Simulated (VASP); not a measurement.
# Aluminum: melt and quench, part 2 of 8

Aim: melt Aluminum, cool it fast and look at the structure left behind. The start is a cell from a database of measured crystal structures.

VASP 6.6.1; PBEsol; plane waves and PAW (Al).

So far. Step 2 (Relax the host): The run ended after 2 ionic steps, 0.002 eV below its first step, once forces and stress met EDIFFG = -0.02.

**3. Molecular dynamics, ensemble rescale, TEBEG 2000**

System of this step: Aluminum. Symmetry: Fm-3m, No. 225, cubic system. The conventional cell has a = 4.058 Å, b = 4.058 Å, c = 4.058 Å, α = 90.00°, β = 90.00°, γ = 90.00°. Nearest to Al lie 12 Al at 2.87 Å.

Few k-points, a looser threshold and, at fixed cell, a modest cutoff make many steps affordable, at some cost in the accuracy of forces and more in that of pressure. The electronic smearing is set to the highest ionic temperature of the stage, and to no less than 300 K.

INCAR

```
SYSTEM = Al
PREC = Normal
ENCUT = 220
EDIFF = 1E-04
NELM = 120
ISMEAR = -1
SIGMA = 0.1723
LREAL = Auto
ALGO = VeryFast
GGA = PS
LWAVE = .FALSE.
LCHARG = .FALSE.
KPAR = 4
IBRION = 0
NSW = 150
POTIM = 2
TEBEG = 2000
TEEND = 2000
ISYM = 0
ISIF = 2
NELMIN = 4
MAXMIX = 40
NBLOCK = 5
RANDOM_SEED = 757306 0 0
NWRITE = 1
MDALGO = 0
SMASS = -1
```

POSCAR

```
Al
1.0
    0.0000000000      6.0875656657      6.0875656657
    6.0875656657      0.0000000000      6.0875656657
    8.1167542210      8.1167542210      0.0000000000
Al
36
Direct
    0.0000000000      0.0000000000      0.0000000000
    0.0000000000      0.0000000000      0.2500000000
    0.0000000000      0.0000000000      0.5000000000
    0.0000000000      0.0000000000      0.7500000000
    0.0000000000      0.3333333333      0.0000000000
    0.0000000000      0.3333333333      0.2500000000
    0.0000000000      0.3333333333      0.5000000000
    0.0000000000      0.3333333333      0.7500000000
    0.0000000000      0.6666666667      0.0000000000
    0.0000000000      0.6666666667      0.2500000000
    0.0000000000      0.6666666667      0.5000000000
    0.0000000000      0.6666666667      0.7500000000
    0.3333333333      0.0000000000      0.0000000000
    0.3333333333      0.0000000000      0.2500000000
    0.3333333333      0.0000000000      0.5000000000
    0.3333333333      0.0000000000      0.7500000000
    0.3333333333      0.3333333333      0.0000000000
    0.3333333333      0.3333333333      0.2500000000
    0.3333333333      0.3333333333      0.5000000000
    0.3333333333      0.3333333333      0.7500000000
    0.3333333333      0.6666666667      0.0000000000
    0.3333333333      0.6666666667      0.2500000000
    0.3333333333      0.6666666667      0.5000000000
    0.3333333333      0.6666666667      0.7500000000
    0.6666666667      0.0000000000      0.0000000000
    0.6666666667      0.0000000000      0.2500000000
    0.6666666667      0.0000000000      0.5000000000
    0.6666666667      0.0000000000      0.7500000000
    0.6666666667      0.3333333333      0.0000000000
    0.6666666667      0.3333333333      0.2500000000
    0.6666666667      0.3333333333      0.5000000000
    0.6666666667      0.3333333333      0.7500000000
    0.6666666667      0.6666666667      0.0000000000
    0.6666666667      0.6666666667      0.2500000000
    0.6666666667      0.6666666667      0.5000000000
    0.6666666667      0.6666666667      0.7500000000
```

KPOINTS

```
Automatic mesh
0
Gamma
2 2 2
0 0 0
```

Potentials, in the order of the species: Al (PBE family, release 64).

The run is started by

```
> mpirun -np 4 vasp_std
```

Output:

```text
[banner, memory and clock lines left out]
running    4 mpi-ranks, on    1 nodes
 distrk:  each k-point on    1 cores,    4 groups
 distr:  one band on    1 cores,    1 groups

 POSCAR found type information on POSCAR Al
 POSCAR found :  1 types and      36 ions
 [... a notice as in an earlier step ...]

 LDA part: xc-table for (Slater+PW92), standard interpolation
 POSCAR, INCAR and KPOINTS ok, starting setup
 FFT: planning ... GRIDC
 FFT: planning ... GRID_SOFT
 FFT: planning ... GRID
 WAVECAR not read
 prediction of wavefunctions initialized - no I/O
 entering main loop
       N       E                     dE             d eps       ncg     rms          rms(c)
RMM:   1     0.257171281028E+03    0.25717E+03   -0.16195E+04   584   0.495E+02
RMM:   2    -0.502723122320E+02   -0.30744E+03   -0.30068E+03   584   0.111E+02
RMM:   3    -0.121461622717E+03   -0.71189E+02   -0.72226E+02   584   0.403E+01
[... 8 lines left out ...]
RMM:  12    -0.149984174993E+03   -0.13083E-02   -0.10144E-02   949   0.605E-02    0.112E+01
RMM:  13    -0.149379974788E+03    0.60420E+00   -0.72933E-02  1253   0.677E-01    0.636E+00
RMM:  14    -0.148973031659E+03    0.40694E+00   -0.17774E-01  1320   0.103E+00    0.674E-01
RMM:  15    -0.148966851353E+03    0.61803E-02   -0.92417E-03  1218   0.283E-01    0.686E-02
RMM:  16    -0.148966911563E+03   -0.60210E-04   -0.14298E-03  1235   0.111E-01    0.132E-01
RMM:  17    -0.148966937156E+03   -0.25593E-04   -0.20996E-04   752   0.254E-02
      1 T=  2000. E= -.13991868E+03 F= -.14896694E+03 E0= -.14850663E+03  EK= 0.90483E+01 SP= 0.00E+00 SK= 0.00E+00
 bond charge predicted
       N       E                     dE             d eps       ncg     rms          rms(c)
RMM:   1    -0.148892479839E+03    0.74432E-01   -0.29030E+00  1168   0.476E+00    0.479E-01
RMM:   2    -0.148901882028E+03   -0.94022E-02   -0.15154E-01  1199   0.130E+00    0.161E-01
RMM:   3    -0.148902294185E+03   -0.41216E-03   -0.19954E-02  1247   0.409E-01    0.258E-01
RMM:   4    -0.148902484574E+03   -0.19039E-03   -0.32101E-03  1272   0.136E-01    0.161E-01
RMM:   5    -0.148902473758E+03    0.10816E-04   -0.80943E-04  1155   0.598E-02
      2 T=  1986. E= -.13991901E+03 F= -.14890247E+03 E0= -.14844133E+03  EK= 0.89835E+01 SP= 0.00E+00 SK= 0.00E+00
[... from here on, the cycles between the ionic steps are left out ...]
      3 T=  1944. E= -.13991932E+03 F= -.14871199E+03 E0= -.14824863E+03  EK= 0.87927E+01 SP= 0.00E+00 SK= 0.00E+00
      5 T=  1782. E= -.13991784E+03 F= -.14798120E+03 E0= -.14750931E+03  EK= 0.80634E+01 SP= 0.00E+00 SK= 0.00E+00
      7 T=  1860. E= -.13838495E+03 F= -.14680137E+03 E0= -.14631470E+03  EK= 0.84164E+01 SP= 0.00E+00 SK= 0.00E+00
      9 T=  1523. E= -.13838115E+03 F= -.14526947E+03 E0= -.14476229E+03  EK= 0.68883E+01 SP= 0.00E+00 SK= 0.00E+00
     11 T=  2000. E= -.13462239E+03 F= -.14367064E+03 E0= -.14314169E+03  EK= 0.90483E+01 SP= 0.00E+00 SK= 0.00E+00
     13 T=  1600. E= -.13446109E+03 F= -.14170120E+03 E0= -.14114671E+03  EK= 0.72401E+01 SP= 0.00E+00 SK= 0.00E+00
     15 T=  1250. E= -.13445715E+03 F= -.14011451E+03 E0= -.13954115E+03  EK= 0.56574E+01 SP= 0.00E+00 SK= 0.00E+00
     17 T=  1892. E= -.13038976E+03 F= -.13895146E+03 E0= -.13836625E+03  EK= 0.85617E+01 SP= 0.00E+00 SK= 0.00E+00
     19 T=  1730. E= -.13039189E+03 F= -.13821912E+03 E0= -.13762944E+03  EK= 0.78272E+01 SP= 0.00E+00 SK= 0.00E+00
     21 T=  2000. E= -.12893661E+03 F= -.13798486E+03 E0= -.13739843E+03  EK= 0.90483E+01 SP= 0.00E+00 SK= 0.00E+00
     23 T=  1992. E= -.12893950E+03 F= -.13795199E+03 E0= -.13737401E+03  EK= 0.90125E+01 SP= 0.00E+00 SK= 0.00E+00
     25 T=  1966. E= -.12894210E+03 F= -.13783794E+03 E0= -.13726936E+03  EK= 0.88958E+01 SP= 0.00E+00 SK= 0.00E+00
     27 T=  1954. E= -.12864516E+03 F= -.13748359E+03 E0= -.13692256E+03  EK= 0.88384E+01 SP= 0.00E+00 SK= 0.00E+00
     29 T=  1827. E= -.12864243E+03 F= -.13690679E+03 E0= -.13635003E+03  EK= 0.82644E+01 SP= 0.00E+00 SK= 0.00E+00
     31 T=  2000. E= -.12723135E+03 F= -.13627960E+03 E0= -.13572377E+03  EK= 0.90483E+01 SP= 0.00E+00 SK= 0.00E+00
     33 T=  1865. E= -.12721550E+03 F= -.13565387E+03 E0= -.13509571E+03  EK= 0.84384E+01 SP= 0.00E+00 SK= 0.00E+00
     35 T=  1757. E= -.12721403E+03 F= -.13516422E+03 E0= -.13460072E+03  EK= 0.79502E+01 SP= 0.00E+00 SK= 0.00E+00
     37 T=  1975. E= -.12594732E+03 F= -.13488157E+03 E0= -.13431040E+03  EK= 0.89343E+01 SP= 0.00E+00 SK= 0.00E+00
     39 T=  1966. E= -.12594625E+03 F= -.13484129E+03 E0= -.13426145E+03  EK= 0.88950E+01 SP= 0.00E+00 SK= 0.00E+00
     41 T=  2000. E= -.12604554E+03 F= -.13509380E+03 E0= -.13450683E+03  EK= 0.90483E+01 SP= 0.00E+00 SK= 0.00E+00
     43 T=  2086. E= -.12604971E+03 F= -.13548732E+03 E0= -.13489655E+03  EK= 0.94376E+01 SP= 0.00E+00 SK= 0.00E+00
     45 T=  2147. E= -.12605155E+03 F= -.13576697E+03 E0= -.13517535E+03  EK= 0.97154E+01 SP= 0.00E+00 SK= 0.00E+00
     47 T=  1998. E= -.12676323E+03 F= -.13580272E+03 E0= -.13521090E+03  EK= 0.90395E+01 SP= 0.00E+00 SK= 0.00E+00
     49 T=  1971. E= -.12676081E+03 F= -.13567829E+03 E0= -.13508512E+03  EK= 0.89175E+01 SP= 0.00E+00 SK= 0.00E+00
     51 T=  2000. E= -.12649528E+03 F= -.13554354E+03 E0= -.13494797E+03  EK= 0.90483E+01 SP= 0.00E+00 SK= 0.00E+00
     53 T=  2005. E= -.12649346E+03 F= -.13556438E+03 E0= -.13496649E+03  EK= 0.90709E+01 SP= 0.00E+00 SK= 0.00E+00
     55 T=  2061. E= -.12649550E+03 F= -.13582163E+03 E0= -.13522282E+03  EK= 0.93261E+01 SP= 0.00E+00 SK= 0.00E+00
     57 T=  2048. E= -.12696959E+03 F= -.13623680E+03 E0= -.13563976E+03  EK= 0.92672E+01 SP= 0.00E+00 SK= 0.00E+00
     59 T=  2141. E= -.12697205E+03 F= -.13665886E+03 E0= -.13606708E+03  EK= 0.96868E+01 SP= 0.00E+00 SK= 0.00E+00
     61 T=  2000. E= -.12788136E+03 F= -.13692962E+03 E0= -.13634532E+03  EK= 0.90483E+01 SP= 0.00E+00 SK= 0.00E+00
     63 T=  2021. E= -.12787844E+03 F= -.13701953E+03 E0= -.13644194E+03  EK= 0.91411E+01 SP= 0.00E+00 SK= 0.00E+00
     65 T=  2019. E= -.12787653E+03 F= -.13701063E+03 E0= -.13643765E+03  EK= 0.91341E+01 SP= 0.00E+00 SK= 0.00E+00
     67 T=  1997. E= -.12794643E+03 F= -.13698248E+03 E0= -.13641272E+03  EK= 0.90360E+01 SP= 0.00E+00 SK= 0.00E+00
     69 T=  1996. E= -.12794669E+03 F= -.13697519E+03 E0= -.13640949E+03  EK= 0.90285E+01 SP= 0.00E+00 SK= 0.00E+00
     71 T=  2000. E= -.12793525E+03 F= -.13698351E+03 E0= -.13642376E+03  EK= 0.90483E+01 SP= 0.00E+00 SK= 0.00E+00
     73 T=  2009. E= -.12793425E+03 F= -.13702226E+03 E0= -.13646930E+03  EK= 0.90880E+01 SP= 0.00E+00 SK= 0.00E+00
     75 T=  2037. E= -.12793391E+03 F= -.13714733E+03 E0= -.13660056E+03  EK= 0.92134E+01 SP= 0.00E+00 SK= 0.00E+00
     77 T=  2027. E= -.12820183E+03 F= -.13737023E+03 E0= -.13682739E+03  EK= 0.91684E+01 SP= 0.00E+00 SK= 0.00E+00
     79 T=  2077. E= -.12820405E+03 F= -.13760215E+03 E0= -.13705975E+03  EK= 0.93981E+01 SP= 0.00E+00 SK= 0.00E+00
     81 T=  2000. E= -.12866055E+03 F= -.13770880E+03 E0= -.13716303E+03  EK= 0.90483E+01 SP= 0.00E+00 SK= 0.00E+00
     83 T=  1984. E= -.12866004E+03 F= -.13763604E+03 E0= -.13708419E+03  EK= 0.89760E+01 SP= 0.00E+00 SK= 0.00E+00
     85 T=  1934. E= -.12865866E+03 F= -.13740970E+03 E0= -.13685018E+03  EK= 0.87510E+01 SP= 0.00E+00 SK= 0.00E+00
     87 T=  1965. E= -.12821030E+03 F= -.13709809E+03 E0= -.13653042E+03  EK= 0.88878E+01 SP= 0.00E+00 SK= 0.00E+00
     89 T=  1896. E= -.12820904E+03 F= -.13678565E+03 E0= -.13621107E+03  EK= 0.85766E+01 SP= 0.00E+00 SK= 0.00E+00
     91 T=  2000. E= -.12750761E+03 F= -.13655586E+03 E0= -.13597715E+03  EK= 0.90483E+01 SP= 0.00E+00 SK= 0.00E+00
     93 T=  1962. E= -.12750677E+03 F= -.13638331E+03 E0= -.13580254E+03  EK= 0.88765E+01 SP= 0.00E+00 SK= 0.00E+00
     95 T=  1923. E= -.12750789E+03 F= -.13620875E+03 E0= -.13562679E+03  EK= 0.87009E+01 SP= 0.00E+00 SK= 0.00E+00
     97 T=  1972. E= -.12705275E+03 F= -.13597381E+03 E0= -.13539078E+03  EK= 0.89211E+01 SP= 0.00E+00 SK= 0.00E+00
     99 T=  1909. E= -.12705010E+03 F= -.13568788E+03 E0= -.13510402E+03  EK= 0.86378E+01 SP= 0.00E+00 SK= 0.00E+00
    101 T=  2000. E= -.12645231E+03 F= -.13550056E+03 E0= -.13491676E+03  EK= 0.90483E+01 SP= 0.00E+00 SK= 0.00E+00
    103 T=  2010. E= -.12645180E+03 F= -.13554445E+03 E0= -.13496166E+03  EK= 0.90926E+01 SP= 0.00E+00 SK= 0.00E+00
    105 T=  2075. E= -.12645412E+03 F= -.13584281E+03 E0= -.13526166E+03  EK= 0.93887E+01 SP= 0.00E+00 SK= 0.00E+00
    107 T=  2045. E= -.12699686E+03 F= -.13624858E+03 E0= -.13566990E+03  EK= 0.92517E+01 SP= 0.00E+00 SK= 0.00E+00
    109 T=  2112. E= -.12699980E+03 F= -.13655521E+03 E0= -.13597934E+03  EK= 0.95554E+01 SP= 0.00E+00 SK= 0.00E+00
    111 T=  2000. E= -.12753404E+03 F= -.13658230E+03 E0= -.13600799E+03  EK= 0.90483E+01 SP= 0.00E+00 SK= 0.00E+00
    113 T=  1937. E= -.12753406E+03 F= -.13629939E+03 E0= -.13572391E+03  EK= 0.87653E+01 SP= 0.00E+00 SK= 0.00E+00
    115 T=  1822. E= -.12753277E+03 F= -.13577605E+03 E0= -.13519691E+03  EK= 0.82433E+01 SP= 0.00E+00 SK= 0.00E+00
    117 T=  1916. E= -.12639139E+03 F= -.13505782E+03 E0= -.13447436E+03  EK= 0.86664E+01 SP= 0.00E+00 SK= 0.00E+00
    119 T=  1717. E= -.12638871E+03 F= -.13415644E+03 E0= -.13357073E+03  EK= 0.77677E+01 SP= 0.00E+00 SK= 0.00E+00
    121 T=  2000. E= -.12425509E+03 F= -.13330334E+03 E0= -.13271919E+03  EK= 0.90483E+01 SP= 0.00E+00 SK= 0.00E+00
    123 T=  1853. E= -.12422075E+03 F= -.13260563E+03 E0= -.13202593E+03  EK= 0.83849E+01 SP= 0.00E+00 SK= 0.00E+00
    125 T=  1816. E= -.12422092E+03 F= -.13243876E+03 E0= -.13186459E+03  EK= 0.82178E+01 SP= 0.00E+00 SK= 0.00E+00
    127 T=  2048. E= -.12353504E+03 F= -.13280269E+03 E0= -.13223411E+03  EK= 0.92677E+01 SP= 0.00E+00 SK= 0.00E+00
    129 T=  2145. E= -.12354249E+03 F= -.13324738E+03 E0= -.13268284E+03  EK= 0.97049E+01 SP= 0.00E+00 SK= 0.00E+00
    131 T=  2000. E= -.12428620E+03 F= -.13333445E+03 E0= -.13277036E+03  EK= 0.90483E+01 SP= 0.00E+00 SK= 0.00E+00
    133 T=  1943. E= -.12428192E+03 F= -.13307320E+03 E0= -.13250641E+03  EK= 0.87913E+01 SP= 0.00E+00 SK= 0.00E+00
    135 T=  1889. E= -.12427575E+03 F= -.13282371E+03 E0= -.13225358E+03  EK= 0.85480E+01 SP= 0.00E+00 SK= 0.00E+00
    137 T=  2029. E= -.12378401E+03 F= -.13296368E+03 E0= -.13239180E+03  EK= 0.91797E+01 SP= 0.00E+00 SK= 0.00E+00
    139 T=  2166. E= -.12378777E+03 F= -.13358714E+03 E0= -.13301525E+03  EK= 0.97994E+01 SP= 0.00E+00 SK= 0.00E+00
    141 T=  2000. E= -.12542033E+03 F= -.13446858E+03 E0= -.13389765E+03  EK= 0.90483E+01 SP= 0.00E+00 SK= 0.00E+00
    143 T=  2174. E= -.12540897E+03 F= -.13524504E+03 E0= -.13467482E+03  EK= 0.98361E+01 SP= 0.00E+00 SK= 0.00E+00
    145 T=  2281. E= -.12541094E+03 F= -.13573030E+03 E0= -.13515961E+03  EK= 0.10319E+02 SP= 0.00E+00 SK= 0.00E+00
    147 T=  2008. E= -.12677581E+03 F= -.13586093E+03 E0= -.13528961E+03  EK= 0.90851E+01 SP= 0.00E+00 SK= 0.00E+00
    149 T=  2017. E= -.12677244E+03 F= -.13589556E+03 E0= -.13532557E+03  EK= 0.91231E+01 SP= 0.00E+00 SK= 0.00E+00
 bond charge predicted
 prediction of wavefunctions
       N       E                     dE             d eps       ncg     rms          rms(c)
RMM:   1    -0.135945057841E+03   -0.49513E-01   -0.47147E-02  1264   0.307E-01    0.573E-02
RMM:   2    -0.135945565802E+03   -0.50796E-03   -0.51083E-03  1268   0.149E-01    0.180E-02
RMM:   3    -0.135945666564E+03   -0.10076E-03   -0.10436E-03  1032   0.546E-02    0.174E-02
RMM:   4    -0.135945684126E+03   -0.17562E-04   -0.18162E-04   763   0.234E-02
    150 T=  2028. E= -.12677161E+03 F= -.13594568E+03 E0= -.13537753E+03  EK= 0.91741E+01 SP= 0.00E+00 SK= 0.00E+00
Information: wavefunction orthogonal band   72  0.8687
Information: wavefunction orthogonal band   70  0.7943
 bond charge predicted
 prediction of wavefunctions
 wavefunctions rotated
```

The job ended after 28 min (4 MPI ranks of AMD EPYC 7R43, shared host; peak memory 1.2 GiB).

From OUTCAR (step 3):

```text
 Found      8 irreducible k-points:

   k-points           NKPTS =      8   k-points in BZ     NKDIM =      8   number of bands    NBANDS=     73

   dimension x,y,z NGX =    32 NGY =   32 NGZ =   42
   dimension x,y,z NGXF=    64 NGYF=   64 NGZF=   84

   ENCUT  =  220.0 eV  16.17 Ry    4.02 a.u.  10.41 10.41 13.88*2*pi/ulx,y,z

   NELECT =     108.0000    total number of electrons

 E-fermi :   7.6642

 k-point     1 :       0.0000    0.0000    0.0000
  band No.  band energies     occupation
    ...
     53       7.4409      1.57035
     54       7.5083      1.42381
     55       7.5804      1.23861
     56       7.7625      0.72218
     57       7.8514      0.50461
     58       8.0728      0.17077
     59       8.1706      0.10052
     60       8.2618      0.06046
     61       8.4131      0.02557
     62       8.4976      0.01574
    ...

 k-point     2 :       0.5000    0.0000    0.0000
  band No.  band energies     occupation
    ...
     50       7.0936      1.92967
     51       7.1583      1.89920
     52       7.3406      1.73476
     53       7.4356      1.58066
     54       7.6395      1.07148
     55       8.0599      0.18278
     56       8.1400      0.11888
     57       8.3496      0.03677
     58       8.4692      0.01853
     59       8.5531      0.01143
    ...

  Total       32.8613208     33.5140416     37.0817715     -6.9530948      4.4889347     -8.4899976
  in kB       87.5176986     89.2560531     98.7577863    -18.5177845     11.9551260    -22.6109308
  external PRESSURE =      91.8438460 kB  Pullay stress =       0.0000000 kB

  energy-cutoff  :      220.00
  volume of cell :      601.59
      direct lattice vectors                 reciprocal lattice vectors
     0.000000000  6.087565666  6.087565666    -0.082134638  0.082134638  0.082134638
     6.087565666  0.000000000  6.087565666     0.082134638 -0.082134638  0.082134638
     8.116754221  8.116754221  0.000000000     0.061600978  0.061600978 -0.061600978

 POSITION                                       TOTAL-FORCE (eV/Angst)
 -----------------------------------------------------------------------------------
      7.51751     13.40870      5.91997         0.198267      0.984490      0.099548
      2.35704      1.86346      0.78331         0.035297     -0.428058     -1.384387
      4.81426      8.81316      6.07756        -1.801179      1.316236      4.112635
     11.51169      5.97924      6.41700        -0.364759     -1.023933      1.843670
      9.81130      7.69314      2.28593         1.337273      0.025299     -0.309865
      4.21946      7.68115      8.50550         0.326566      1.446481      1.269517
      5.29892      4.29280      2.99621         1.439447     -3.552526     -1.774564
      7.67528      5.75142      2.01535        -0.612048      0.160853      0.764500
      4.33583      5.55498      9.77567        -0.176848     -0.124696     -0.366282
      6.28664      1.95392      4.90055        -0.026888     -1.263130     -1.080094
      7.55353      4.11952      4.05460         1.893535      0.543149      0.138062
     10.76102     11.78113     10.21933        -1.518806     -0.266758     -1.189971
      6.02917      1.81794      7.47275        -0.499598     -0.439455      0.847876
      3.06307      4.30780      1.45912         0.016833      0.516617      0.026849
      4.38728      6.18250      3.47616        -1.267583      2.190309      0.282193
     12.25570      8.13139      8.03260        -1.050888     -0.697201     -1.132546
      1.68235      2.51172      3.39867         1.034049     -0.302042      0.117480
      3.52435      3.91544      4.89650         0.375284      1.910804     -1.011172
      6.20321      7.17303      5.19335         0.288625     -2.190207      0.112226
      7.94657      8.20885      3.78036         0.721634      0.746724      0.585524
     11.83523      9.91040      5.82544         0.968622     -1.719585     -0.178843
      6.09056      4.10827      6.09153         0.673868      0.407333      0.409833
      8.46085      6.24213      5.60215         0.292687     -2.367366     -2.693870
     10.24196      8.20374      5.47486        -1.244384     -0.741546     -0.507633
      6.73266      5.08659      8.50442        -0.012916      0.116837     -0.256675
      1.64608      5.76611      4.75430         0.890238      1.180261     -0.760306
      9.30141      8.16253     10.13375        -2.017402      0.825595      0.469460
      5.48994      9.29833      3.99366         0.673162      1.612316     -2.160559
      9.56152     12.05484      6.40744         0.647114     -1.273757      0.043542
      4.57928      5.82028      6.85236        -1.244106      0.747207     -0.071360
      7.81780      9.87193      6.11324        -0.496522     -0.571026      0.058439
      7.39077     11.11118      3.89062        -0.267557      0.870175      0.022871
     11.95612     11.44737      7.72151        -0.348533      1.084596      1.114140
      6.84798      8.34401      8.39416        -0.900735      0.069441     -0.397834
      8.79700      7.21509      7.58051         1.580660      0.460297      2.403954
      9.66523      9.86449      7.97680         0.464227     -0.256560      0.553993
 -----------------------------------------------------------------------------------
    total drift:                                0.006639     -0.002828      0.000350

  FREE ENERGIE OF THE ION-ELECTRON SYSTEM (eV)
  ---------------------------------------------------
  free  energy   TOTEN  =      -135.9456841263 eV

  energy  without entropy=     -134.8093710358  energy(sigma->0) =     -135.37752758

[... 7 further parts left out ...]
```

**Correction: the k mesh of a metal's dynamics**

The dynamics in step 3 has a 2×2×2 mesh on 36 atoms. A supercell needs fewer k points than a small cell, but a metal's forces depend on its Fermi surface, which so few points may not resolve. VASP doesn't warn of that. Single points on the positions of the run's POSCAR and of its CONTCAR, with a tighter EDIFF, measure it:

| k mesh | r.m.s. force error at CONTCAR (meV/Å) | energy at CONTCAR less that at POSCAR (meV/atom) | wall time |
| --- | --- | --- | --- |
| 2×2×2 | 55.7 | 361.7 | 36 s on 4 ranks, 2 runs |
| 3×3×3 | 13.9 | 350.4 | 1.7 min on 4 ranks, 2 runs |
| 4×4×4 | 9.5 | 356.2 | 3.2 min on 4 ranks, 2 runs |
| 5×5×5 | 6.1 | 352.1 | 3.7 min on 4 ranks, 2 runs |
| 6×6×6 | reference | 352.5 | 4.8 min on 8 ranks, 2 runs |

On the first mesh the force components are off by 56 meV/Å (4.9 % of the r.m.s. force), and the energy difference by 9.2 meV/atom. On 4×4×4 those errors are 9.5 meV/Å (0.84 % of the r.m.s. force) and 3.7 meV/atom.

Below, "first run" is the dynamics in step 3. The rerun repeats the dynamics from the same start on the 4×4×4 mesh. Changes from the first run's INCAR to the rerun's:

```diff
-KPAR = 4
+KPAR = 32
```

The rerun's KPOINTS:

```
Automatic mesh
0
Gamma
4 4 4
0 0 0
```

KPAR sets how the ranks divide the work, and VASP may round the number of bands up to suit it. The runs side by side (means are over each run's second half):

| run | k mesh | mean temperature (K) | mean potential energy above the first step (meV/atom) | wall time |
| --- | --- | --- | --- | --- |
| first run | 2×2×2 | 1993 | 378.2 | 28 min on 4 ranks |
| the same again | 2×2×2 | 1993 | 378.2 | 20 min on 8 ranks |
| rerun | 4×4×4 | 2008 | 372.6 | 24 min on 32 ranks |

The first run was on 4 MPI ranks of AMD EPYC 7R43 (Zen 3), shared host. The later ones used another build of VASP 6.6.1, on AMD EPYC (Zen 3 and Zen 4) in virtual machines on shared hosts, so their times compare only roughly.

The mean temperature goes from 1993 to 2008 K and the mean potential energy above the first step goes from 378.2 to 372.6 meV/atom. Values from runs this short scatter by chance, so the single points are the cleaner test. An error of the size that they show can bias averages and structure, though runs this short can't measure by how much. Later steps weren't repeated from the new trajectory.

(Continued in part 3 of 8.)

[Lines on the potential files, build, host, timing and source positions are cut from VASP's logs without a mark.]

[Logs are printed without paths, hosts, clocks, repeated set-up lines and the standing remarks that a program may print on its own settings, such as how far it seeks lower states.]

[Hosts, paths, dates, database ids (printed as entryN), source tags and the programs' standing remarks are cut or masked in the printed files.]

[Runs that stopped without an error message from VASP are left out.]
